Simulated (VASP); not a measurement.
# PtSe2 (Sudovikovite): cell size against the level of theory, part 2 of 4

Aim: relax PtSe2 (Sudovikovite) at several levels and hold each cell against experiment. LASPH is on for some levels and off for others; the table marks which. The start is a cell from a database of measured crystal structures.

VASP 6.6.1, plane waves and PAW; the level of theory is named at each step.

So far. Step 2 (Relaxation with LDA): It ends with a largest force of 0.004 eV/Å and a pressure of -0.01 GPa. The volume lies -4.3 % from that of the database's start, which holds the thermal and zero-point expansion of its experiment. LDA is known to overbind.

The database entry behind the starting cell has ideal inner coordinates that were not refined, so it need not match the best structure at ambient conditions.

## 3. Relaxation with PBEsol

This step: PBEsol; plane waves and PAW (Pt, Se) (VASP 6.6.1).

PBEsol restores the gradient expansion of exchange and is tuned for the cells of solids.

Contents of INCAR:

```
SYSTEM = PtSe2
PREC = Accurate
ENCUT = 520
EDIFF = 1E-06
NELM = 100
ISMEAR = -1
SIGMA = 0.05
LREAL = .FALSE.
ALGO = Normal
GGA = PS
NBANDS = 17
LORBIT = 11
LWAVE = .FALSE.
LCHARG = .FALSE.
KPAR = 4
IBRION = 2
NSW = 60
ISIF = 3
EDIFFG = -0.01
```

Contents of POSCAR:

```
PtSe2
1.0
    3.7240000000      0.0000000000      0.0000000000
   -1.8620000000      3.2250786037      0.0000000000
    0.0000000000      0.0000000000      5.0620000000
Pt Se
1 2
Direct
    0.0000000000      0.0000000000      0.0000000000
    0.3333333333      0.6666666667      0.2500000000
    0.6666666667      0.3333333333      0.7500000000
```

Contents of KPOINTS:

```
Automatic mesh
0
Gamma
7 7 5
0 0 0
```

The projector-augmented-wave data sets are Pt and Se (PBE family, release 64).

The run is started by

```console
> mpirun -np 4 vasp_std
```

Output:

```text
[banner, memory and clock lines left out]
running    4 mpi-ranks, on    1 nodes
 distrk:  each k-point on    1 cores,    4 groups
 distr:  one band on    1 cores,    1 groups

 POSCAR found type information on POSCAR PtSe
 POSCAR found :  2 types and       3 ions
 [... a notice as in an earlier step ...]

 LDA part: xc-table for (Slater+PW92), standard interpolation
 POSCAR, INCAR and KPOINTS ok, starting setup
 FFT: planning ... GRIDC
 FFT: planning ... GRID_SOFT
 FFT: planning ... GRID
 WAVECAR not read
 entering main loop
       N       E                     dE             d eps       ncg     rms          rms(c)
DAV:   1     0.110132545796E+03    0.11013E+03   -0.99672E+03  1104   0.113E+03
DAV:   2    -0.119306474789E+02   -0.12206E+03   -0.11868E+03  1406   0.221E+02
DAV:   3    -0.167225278648E+02   -0.47919E+01   -0.47612E+01  1272   0.444E+01
DAV:   4    -0.167590638354E+02   -0.36536E-01   -0.36521E-01  1432   0.419E+00
DAV:   5    -0.167594273985E+02   -0.36356E-03   -0.36355E-03  1359   0.391E-01    0.133E+01
DAV:   6    -0.161255077320E+02    0.63392E+00   -0.47853E+00  1114   0.201E+01    0.794E+00
DAV:   7    -0.159086035631E+02    0.21690E+00   -0.93005E-01  1119   0.971E+00    0.394E+00
DAV:   8    -0.158825103701E+02    0.26093E-01   -0.59872E-02  1176   0.177E+00    0.840E-01
DAV:   9    -0.158796188239E+02    0.28915E-02   -0.72723E-03  1221   0.826E-01    0.199E-01
DAV:  10    -0.158796724719E+02   -0.53648E-04   -0.11060E-03  1293   0.215E-01    0.394E-02
DAV:  11    -0.158796687976E+02    0.36743E-05   -0.51349E-05  1408   0.619E-02    0.249E-02
DAV:  12    -0.158796683850E+02    0.41260E-06   -0.52430E-06  1190   0.161E-02
   1 F= -.15879668E+02 E0= -.15876107E+02  d E =-.158797E+02
 curvature:   0.00 expect dE= 0.000E+00 dE for cont linesearch  0.000E+00
 trial: gam= 0.00000 g(F)=  0.133E-01 g(S)=  0.381E-01 ort = 0.000E+00 (trialstep = 0.100E+01)
 search vector abs. value=  0.515E-01
 bond charge predicted
       N       E                     dE             d eps       ncg     rms          rms(c)
DAV:   1    -0.161015944839E+02   -0.22193E+00   -0.52131E+00  1114   0.182E+01    0.309E+00
DAV:   2    -0.159238131368E+02    0.17778E+00   -0.10103E+00  1124   0.102E+01    0.222E+00
DAV:   3    -0.158745360083E+02    0.49277E-01   -0.10788E-01  1134   0.331E+00    0.104E+00
DAV:   4    -0.158644015565E+02    0.10134E-01   -0.45413E-02  1140   0.122E+00    0.328E-01
DAV:   5    -0.158645247042E+02   -0.12315E-03   -0.10492E-03  1168   0.231E-01    0.191E-01
DAV:   6    -0.158645253444E+02   -0.64023E-06   -0.25010E-04  1369   0.120E-01    0.136E-02
DAV:   7    -0.158645260124E+02   -0.66799E-06   -0.10168E-05  1249   0.223E-02    0.771E-03
DAV:   8    -0.158645264421E+02   -0.42968E-06   -0.66900E-07   949   0.582E-03
   2 F= -.15864526E+02 E0= -.15861066E+02  d E =0.151419E-01
[... from here on, the cycles between the ionic steps are left out ...]
   3 F= -.15889154E+02 E0= -.15885629E+02  d E =-.948603E-02
   4 F= -.15891466E+02 E0= -.15887989E+02  d E =-.231152E-02
   5 F= -.15897337E+02 E0= -.15893958E+02  d E =-.818286E-02
   6 F= -.15902015E+02 E0= -.15898545E+02  d E =-.128608E-01
   7 F= -.15902084E+02 E0= -.15898640E+02  d E =-.129300E-01
   8 F= -.15901398E+02 E0= -.15897851E+02  d E =0.686767E-03
   9 F= -.15902320E+02 E0= -.15898839E+02  d E =-.235638E-03
  10 F= -.15902291E+02 E0= -.15898689E+02  d E =0.291548E-04
 trial-energy change:    0.000029  1 .order    0.000014   -0.000861    0.000890
 step:   0.9563(harm=  0.9820)  dis= 0.00127  next Energy=   -15.902525 (dE=-0.205E-03)
 bond charge predicted
       N       E                     dE             d eps       ncg     rms          rms(c)
DAV:   1    -0.159044775028E+02   -0.21864E-02   -0.70975E-02  1113   0.182E+00    0.227E-01
DAV:   2    -0.159029313252E+02    0.15462E-02   -0.66657E-03  1143   0.772E-01    0.139E-01
DAV:   3    -0.159026167834E+02    0.31454E-03   -0.77154E-04  1238   0.268E-01    0.554E-02
DAV:   4    -0.159025286111E+02    0.88172E-04   -0.36830E-04  1154   0.114E-01    0.204E-02
DAV:   5    -0.159025274124E+02    0.11987E-05   -0.19976E-05  1192   0.319E-02    0.122E-02
DAV:   6    -0.159025270058E+02    0.40666E-06   -0.21781E-06   977   0.111E-02
  11 F= -.15902527E+02 E0= -.15898985E+02  d E =-.206964E-03
 curvature:  -0.97 expect dE=-0.163E-05 dE for cont linesearch -0.246E-07
 trial: gam=-0.03329 g(F)=  0.761E-06 g(S)=  0.914E-06 ort =-0.465E-05 (trialstep = 0.179E+01)
 search vector abs. value=  0.293E-05
 reached required accuracy - stopping structural energy minimisation
```

Elapsed: 89 s, on 4 MPI ranks of AMD EPYC 7R43, shared host; peak memory 0.73 GiB.

From OUTCAR (step 3):

```text
The static configuration has the point symmetry D_3d.

 Found     32 irreducible k-points:

   NELECT =      22.0000    total number of electrons

 E-fermi :   6.5682

 k-point     1 :       0.0000    0.0000    0.0000
  band No.  band energies     occupation
    ...
      6       2.7180      2.00000
      7       2.7180      2.00000
      8       4.0873      2.00000
      9       5.5470      2.00000
     10       5.5470      2.00000
     11       7.2981      0.00000
     12       7.7427      0.00000
     13       7.7427      0.00000
     14       9.8367      0.00000
     15      10.6159      0.00000
    ...

 k-point     2 :       0.1429   -0.0000    0.0000
  band No.  band energies     occupation
    ...
      7       2.5735      2.00000
      8       3.6115      2.00000
      9       4.8907      2.00000
     10       5.2328      2.00000
     11       6.2209      1.99808
     12       7.9726      0.00000
     13       8.1035      0.00000
     14      11.0373      0.00000
     15      11.7383      0.00000
     16      13.2721      0.00000
    ...

  Total       -0.0052835     -0.0052835      0.0010110      0.0000000      0.0000000      0.0000000
  in kB       -0.1421339     -0.1421339      0.0271978      0.0000000      0.0000000      0.0000000
  external PRESSURE =      -0.0856900 kB  Pullay stress =       0.0000000 kB

  energy-cutoff  :      520.00
  volume of cell :       59.56
      direct lattice vectors                 reciprocal lattice vectors
     3.758053646  0.000000000  0.000000000     0.266095190  0.153630130 -0.000000000
    -1.879026823  3.254569926  0.000000000    -0.000000000  0.307260259 -0.000000000
    -0.000000000  0.000000000  4.869474507    -0.000000000 -0.000000000  0.205360968

 POSITION                                       TOTAL-FORCE (eV/Angst)
 -----------------------------------------------------------------------------------
      0.00000      0.00000      0.00000         0.000000      0.000000      0.000000
     -0.00000      2.16971      1.27250         0.000000     -0.000000     -0.002809
      1.87903      1.08486      3.59698        -0.000000      0.000000      0.002809
 -----------------------------------------------------------------------------------
    total drift:                               -0.000000      0.000000     -0.000000

  FREE ENERGIE OF THE ION-ELECTRON SYSTEM (eV)
  ---------------------------------------------------
  free  energy   TOTEN  =       -15.9025270058 eV

  energy  without entropy=      -15.8954428873  energy(sigma->0) =      -15.89898495

 total charge
# of ion       s       p       d       tot
------------------------------------------
    1        0.674   0.685   8.036   9.395
    2        1.489   2.207   0.071   3.767
    3        1.489   2.207   0.071   3.767
--------------------------------------------------
tot          3.652   5.100   8.178  16.930

[... 8 parts as in an earlier step ...]

[... 5 further parts left out ...]
```

CONTCAR:

```
PtSe2
   1.00000000000000
     3.7580536460989564    0.0000000000000000    0.0000000000000000
    -1.8790268230494782    3.2545699263133656    0.0000000000000001
    -0.0000000000000000    0.0000000000000002    4.8694745073486461
  Pt              Se
     1     2
Direct
     0.0000000000000000    0.0000000000000000    0.0000000000000000
     0.3333333332999970    0.6666666667000030    0.2613213525086325
     0.6666666667000030    0.3333333332999970    0.7386786474913677
```

The bonds form layers, held to each other by dispersion, which PBEsol lacks, so the spacing between them is unreliable. The PAW data sets were made with PBE, which is usual practice but a small mismatch for other functionals.

Relaxation path:

| step | energy less that of the first step (eV) | largest force (eV/Å) | pressure (GPa) | volume (Å³) |
| --- | --- | --- | --- | --- |
| 1 | 0.0000 | 0.3719 | 2.23 | 60.80 |
| 2 | 0.0151 | 0.2807 | -4.12 | 63.31 |
| 3 | -0.0095 | 0.1091 | -0.35 | 61.74 |
| 4 | -0.0118 | 0.0988 | -0.34 | 61.50 |
| 5 | -0.0177 | 0.0632 | -0.21 | 60.80 |
| 6 | -0.0223 | 0.0315 | 0.23 | 59.40 |
| 7 | -0.0224 | 0.0181 | 0.18 | 59.56 |
| 8 | -0.0217 | 0.0830 | -0.86 | 59.85 |
| 9 | -0.0227 | 0.0407 | -0.18 | 59.66 |
| 10 | -0.0226 | 0.0375 | 0.19 | 59.45 |
| 11 | -0.0229 | 0.0028 | -0.01 | 59.56 |

| conventional cell, symmetrised | before | after | change |
| --- | --- | --- | --- |
| a (Å) | 3.724 | 3.758 | +0.9 % |
| b (Å) | 3.724 | 3.758 | +0.9 % |
| c (Å) | 5.062 | 4.869 | -3.8 % |
| volume (Å³/atom) | 20.27 | 19.85 | -2.0 % |

The atoms that moved most (Å, as changes of fractional coordinates times the final cell):

| atom | dx | dy | dz | length |
| --- | --- | --- | --- | --- |
| Se2 | 0.000 | 0.000 | 0.055 | 0.055 |
| Se3 | 0.000 | 0.000 | -0.055 | 0.055 |

Final coordinates:

```xyz
3
Lattice="3.7581 0.0000 0.0000 -1.8790 3.2546 0.0000 0.0000 0.0000 4.8695" Properties=species:S:1:pos:R:3 pbc="T T T"
Pt    0.0000    0.0000    0.0000
Se    0.0000    2.1697    1.2725
Se    1.8790    1.0849    3.5970
```

Numbers from this step:

- free energy (TOTEN): -15.90 eV
- energy at zero smearing: -15.90 eV
- Fermi energy: 6.568 eV
- pressure: -0.008569 GPa
- SCF cycles over all ionic steps: 81

It ends at 19.85 Å³/atom, -2.0 % from the start, with -0.01 GPa left.

## 4. Relaxation with PBE

This step: PBE; plane waves and PAW (Pt, Se) (VASP 6.6.1).

PBE, the usual starting point, adds the gradient of the density.

INCAR, as its differences from that of step 3:

```diff
@@ -9,3 +9,3 @@
 ALGO = Normal
-GGA = PS
+GGA = PE
 NBANDS = 17
```

POSCAR is that of step 3.

KPOINTS is that of step 3.

The run is started by

```console
> mpirun -np 4 vasp_std
```

Output:

```text
[banner, memory and clock lines left out]
running    4 mpi-ranks, on    1 nodes
[...]
LDA part: xc-table for (Slater+PW92), standard interpolation
 POSCAR, INCAR and KPOINTS ok, starting setup
[...]
entering main loop
       N       E                     dE             d eps       ncg     rms          rms(c)
DAV:   1     0.112297279327E+03    0.11230E+03   -0.99774E+03  1104   0.113E+03
DAV:   2    -0.101535303383E+02   -0.12245E+03   -0.11907E+03  1406   0.222E+02
DAV:   3    -0.149427193836E+02   -0.47892E+01   -0.47594E+01  1280   0.445E+01
DAV:   4    -0.149787062149E+02   -0.35987E-01   -0.35974E-01  1433   0.418E+00
[...]
DAV:  11    -0.141776629674E+02   -0.68718E-06   -0.52405E-05  1410   0.667E-02    0.256E-02
DAV:  12    -0.141776633483E+02   -0.38089E-06   -0.10418E-05  1195   0.238E-02    0.297E-03
DAV:  13    -0.141776636973E+02   -0.34903E-06   -0.77816E-07   913   0.598E-03
   1 F= -.14177664E+02 E0= -.14174076E+02  d E =-.141777E+02
[... from here on, the cycles between the ionic steps are left out ...]
   2 F= -.14077779E+02 E0= -.14074201E+02  d E =0.998844E-01
   3 F= -.14251835E+02 E0= -.14248249E+02  d E =-.741714E-01
   5 F= -.14252704E+02 E0= -.14249100E+02  d E =-.824737E-03
   7 F= -.14258004E+02 E0= -.14254773E+02  d E =-.612406E-02
   9 F= -.14261756E+02 E0= -.14259952E+02  d E =-.836452E-03
  11 F= -.14268376E+02 E0= -.14267330E+02  d E =-.745692E-02
  13 F= -.14280606E+02 E0= -.14280565E+02  d E =-.196866E-01
  15 F= -.14282143E+02 E0= -.14282100E+02  d E =-.178172E-02
  17 F= -.14282353E+02 E0= -.14282319E+02  d E =-.199171E-02
  19 F= -.14283958E+02 E0= -.14283929E+02  d E =-.160520E-02
  21 F= -.14284461E+02 E0= -.14284437E+02  d E =-.210850E-02
  23 F= -.14284716E+02 E0= -.14284692E+02  d E =-.255077E-03
  25 F= -.14284936E+02 E0= -.14284917E+02  d E =-.219643E-03
  27 F= -.14284973E+02 E0= -.14284955E+02  d E =-.369825E-04
  28 F= -.14285028E+02 E0= -.14285010E+02  d E =-.551129E-04
[...]
trial-energy change:   -0.000055  1 .order   -0.000050   -0.000053   -0.000047
 step:   4.8350(harm= 10.6733)  dis= 0.00594  next Energy=   -14.285208 (dE=-0.235E-03)
 reached required accuracy - stopping structural energy minimisation
```

Run time: 3.9 min. Hardware: 4 MPI ranks; peak memory 0.75 GiB.

Parts of OUTCAR (step 4):

```text
  Total        0.0236550      0.0236550      0.0207297      0.0000000      0.0000000      0.0000000
  in kB        0.5042550      0.5042550      0.4418953      0.0000000      0.0000000      0.0000000
  external PRESSURE =       0.4834685 kB  Pullay stress =       0.0000000 kB

 POSITION                                       TOTAL-FORCE (eV/Angst)
 -----------------------------------------------------------------------------------
      0.00000      0.00000      0.00000        -0.000000     -0.000000      0.000000
     -0.00000      2.16722      1.30542        -0.000000      0.000000     -0.008365
      1.87687      1.08361      4.85378         0.000000     -0.000000      0.008365
 -----------------------------------------------------------------------------------
    total drift:                               -0.000000     -0.000000     -0.000000

  FREE ENERGIE OF THE ION-ELECTRON SYSTEM (eV)
  ---------------------------------------------------
  free  energy   TOTEN  =       -14.2850281571 eV

  energy  without entropy=      -14.2849914990  energy(sigma->0) =      -14.28500983

[... 2 parts as in an earlier step ...]

[... 2 further parts left out ...]
[key lines of the parts left out:]
E-fermi :   4.0456
```

The gap is read on the k-mesh alone, so it is an upper bound where the band edges lie off the mesh. The bonds form layers, held to each other by dispersion, which PBE lacks, so the spacing between them is unreliable. After so large a change of volume the plane waves of the start cell no longer fit, so the final stress carries a basis-set error.

Relaxation path (22 of 28):

| step | energy less that of the first step (eV) | largest force (eV/Å) | pressure (GPa) | volume (Å³) |
| --- | --- | --- | --- | --- |
| 1 | 0.0000 | 0.6172 | 7.31 | 60.80 |
| 2 | 0.0999 | 0.9513 | -8.21 | 69.30 |
| 4 | -0.0742 | 0.0850 | 0.12 | 63.87 |
| 5 | -0.0750 | 0.0750 | 0.09 | 64.01 |
| 6 | -0.0772 | 0.0486 | 0.06 | 64.43 |
| 7 | -0.0803 | 0.0003 | 0.04 | 65.28 |
| 9 | -0.0841 | 0.0937 | 0.08 | 67.14 |
| 10 | -0.0865 | 0.0681 | -0.03 | 67.59 |
| 11 | -0.0907 | 0.0185 | -0.21 | 68.49 |
| 13 | -0.1029 | 0.1862 | -0.71 | 73.72 |
| 14 | -0.1027 | 0.1550 | -0.66 | 72.88 |
| 15 | -0.1045 | 0.0990 | -0.11 | 73.20 |
| 16 | -0.1047 | 0.0756 | 0.11 | 73.33 |
| 18 | -0.1052 | 0.0576 | 0.16 | 73.50 |
| 19 | -0.1063 | 0.0148 | 0.22 | 73.96 |
| 20 | -0.1066 | 0.0735 | 0.35 | 74.89 |
| 22 | -0.1067 | 0.0319 | -0.37 | 75.36 |
| 23 | -0.1071 | 0.0074 | -0.02 | 74.94 |
| 24 | -0.1072 | 0.0017 | -0.04 | 74.98 |
| 25 | -0.1073 | 0.0266 | -0.05 | 75.11 |
| 27 | -0.1073 | 0.0119 | 0.05 | 75.08 |
| 28 | -0.1074 | 0.0084 | 0.05 | 75.16 |

| cell as run | before | after | change |
| --- | --- | --- | --- |
| a (Å) | 3.724 | 3.754 | +0.8 % |
| b (Å) | 3.724 | 3.754 | +0.8 % |
| c (Å) | 5.062 | 6.159 | +21.7 % |
| volume (Å³/atom) | 20.27 | 25.05 | +23.6 % |

The atoms that moved most (Å, as changes of fractional coordinates times the final cell):

| atom | dx | dy | dz | length |
| --- | --- | --- | --- | --- |
| Se3 | 0.000 | 0.000 | 0.234 | 0.234 |
| Se2 | 0.000 | 0.000 | -0.234 | 0.234 |

Final coordinates:

```
Pt Se
1.0
     3.75374    0.00000    0.00000
    -1.87687    3.25084    0.00000
     0.00000    0.00000    6.15920
Pt Se
1 2
Direct
  0.00000 0.00000 0.00000
  0.33333 0.66667 0.21195
  0.66667 0.33333 0.78805
```

It ends at 25.05 Å³/atom, +23.6 % from the start, with 0.05 GPa left. That is far more than a functional's usual error.

## A fault in the set-up: LASPH was left off

The input of the cell relaxation in step 4 doesn't set LASPH, which is off by default. Inside the PAW spheres, exchange and correlation then miss part of what the density's non-spherical shape contributes. That usually matters most for d and f shells, such as those of Pt, and VASP doesn't warn of it.

The rerun turns LASPH on. Its thresholds are tighter too, and the first input is also run with tightened thresholds, to tell their effect from the setting's. Changes to INCAR:

```diff
-EDIFF = 1E-06
+EDIFF = 1E-08
-NELM = 100
+NELM = 300
-NSW = 60
+NSW = 200
-EDIFFG = -0.01
+EDIFFG = -0.0035
+LASPH = .TRUE.
```

Started by `mpirun -np 4 vasp_std`, it ends with:

```text
DAV:   7    -0.142991891371E+02   -0.46243E-07   -0.19955E-08  1078   0.963E-04    0.466E-04
DAV:   8    -0.142991891660E+02   -0.28994E-07   -0.13140E-08   903   0.723E-04    0.128E-04
DAV:   9    -0.142991891672E+02   -0.11526E-08   -0.96968E-10   737   0.217E-04
  44 F= -.14299189E+02 E0= -.14299183E+02  d E =-.414117E-03
 curvature:  -0.99 expect dE=-0.258E-05 dE for cont linesearch -0.171E-14
 trial: gam= 0.00683 g(F)=  0.775E-06 g(S)=  0.182E-05 ort = 0.845E-09 (trialstep = 0.494E+00)
 search vector abs. value=  0.262E-05
 reached required accuracy - stopping structural energy minimisation
```

The runs of the test:

| run | LASPH | volume (Å³/atom) | lattice constant a (Å) | lattice constant c (Å) | wall time |
| --- | --- | --- | --- | --- | --- |
| first run | off | 25.053 | 3.754 | 6.159 | 3.9 min |
| tighter thresholds | off | 25.800 | 3.753 | 6.346 | 4.5 min |
| rerun | on | 25.733 | 3.753 | 6.330 | 4.1 min |

The first run was on 4 MPI ranks of AMD EPYC 7R43 (Zen 3), shared host. The new runs used another build of VASP 6.6.1, on 4 MPI ranks of AMD EPYC (Zen 3) in a virtual machine, shared host.

Other runs of this study shared this setting, and were rerun too:

| run | quantity | first | rerun | wall time, on various hosts |
| --- | --- | --- | --- | --- |
| PBEsol cell relaxation (step 3) | volume (Å³/atom) | 19.853 | 19.859 | 89 s (4 ranks) → 53 s (4 ranks) |
|  | lattice constant c (Å) | 4.869 | 4.873 |  |

The lattice constant c goes from 6.159 to 6.330 Å (+2.8 %). The second row already has most of that change, so it comes mainly from how the first run was converged. The new values replace the first ones. The other numbers above are still those of the first settings.

(Continued in part 3 of 4.)

[Lines on the potential files, build, host, timing and source positions are cut from VASP's logs without a mark.]

[Logs are printed without paths, hosts, clocks, repeated set-up lines and the standing remarks that a program may print on its own settings, such as how far it seeks lower states.]

[Hosts, paths, dates, database ids (printed as entryN), source tags and the programs' standing remarks are cut or masked in the printed files.]

[In band tables of VASP the shares of atoms and orbitals are scaled to a sum of 1 inside the atoms' spheres.]
